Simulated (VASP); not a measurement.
TaSn:

```
Ta Sn
1.0
     3.59641    0.00905    0.02297
     0.01809    7.41703   -0.13192
     0.03832   -0.11005    6.21206
Ta Sn
4 4
Direct
  0.48964 0.00137 0.85039
  0.48087 0.49419 0.88409
  0.99798 0.24753 0.10467
  0.98564 0.74436 0.13417
  0.53432 0.98885 0.40601
  0.47948 0.49439 0.37488
  0.97800 0.25223 0.65091
  0.01079 0.76431 0.63795
```

The cell was built by a generator and needn't be a form met in nature.

| Quantity | Value |
| --- | --- |
| Program | VASP 6.6.1 |
| Task | relaxation of cell and atoms |
| Functional | PBE |
| Potentials or basis | VASP PAW PBE potentials, release 64 (Ta_pv, Sn_d) |
| Cutoff | 520 eV |
| k mesh | 6 × 3 × 4 |
| Occupations | gaussian, width 0.15 eV |
| Spin | no spin polarisation |

At the start: pressure -0.6 GPa; volume 20.71 Å³/atom.

Q: How do energy, volume and symmetry change on relaxing?

A: Over 13 steps the energy falls by 160.3 meV/atom and the volume is 20.21 Å³/atom (-2.4 %); space group P4/nmm (No. 129, to 0.05 Å).

Step by step:
| step | energy change (eV) | largest force (eV/Å) | pressure (GPa) | volume (Å³) |
| --- | --- | --- | --- | --- |
| 1 | 0.0000 | 3.6468 | -0.56 | 165.64 |
| 2 | -1.0788 | 1.1679 | -1.15 | 163.85 |
| 3 | -1.1575 | 0.7556 | -0.09 | 163.05 |
| 4 | -1.1603 | 0.7568 | -0.31 | 163.19 |
| 5 | -1.2347 | 0.4218 | 0.29 | 162.07 |
| 6 | -1.2454 | 0.4049 | 0.73 | 161.49 |
| 7 | -1.2660 | 0.2174 | -1.39 | 163.56 |
| 8 | -1.2670 | 0.2183 | -0.93 | 163.19 |
| 9 | -1.2777 | 0.1239 | 0.58 | 161.13 |
| 10 | -1.2790 | 0.1276 | 0.21 | 161.62 |
| 11 | -1.2816 | 0.0562 | -0.08 | 161.88 |
| 12 | -1.2817 | 0.0545 | -0.08 | 161.94 |
| 13 | -1.2822 | 0.0227 | 0.15 | 161.70 |

Final structure:
```
CELL_PARAMETERS angstrom
3.64194 -0.00061 0.00043
-0.00175 7.28538 -0.00698
0.00022 -0.00474 6.09450
ATOMIC_POSITIONS crystal
Ta 0.49435 0.99895 0.88723
Ta 0.49493 0.49874 0.88695
Ta 0.99489 0.24782 0.12361
Ta 0.99532 0.74801 0.12338
Sn 0.49418 0.99804 0.36738
Sn 0.49503 0.49851 0.36705
Sn 0.99424 0.24851 0.64370
Sn 0.99378 0.74865 0.64378
```

Timing: the PBE cell relaxation behind this (8 atoms in its input) took 3.5 min of wall time on 4 MPI ranks of Intel Xeon 6975P-C (Granite Rapids). Launch command: `mpirun -np 4 vasp_std > vasp.out`. The host was shared with other jobs.

A second look at the settings:

There is a warning in the output of the VASP run above:

```
You have a (more or less) 'small supercell' and for smaller cells
it is recommended to use the reciprocal-space projection scheme!
The real-space optimization is not efficient for small cells and it
is also less accurate ...
Therefore, set LREAL=.FALSE. in the INCAR file.
```

LREAL = Auto evaluates the projectors on a real-space grid. That approximation is meant to save time in large cells, and LREAL = .FALSE. avoids its error.

So the calculation was run again with this line in the INCAR, and nothing else changed:

```
LREAL = .FALSE.
```

The warning no longer appears.

|  | first run | second run |
| --- | --- | --- |
| relaxed volume per atom (Å³) | 20.21 | 20.25 |
| relaxed length of the first cell vector (Å) | 3.642 | 3.644 |
| relaxed length of the third cell vector (Å) | 6.095 | 6.101 |

Here the values hardly move, which could only be known by checking.

Both runs used VASP 6.6.1, the later one in a build with local bug fixes. The second took 25 min on one core of an Intel Xeon Platinum 8259CL, on a shared host.
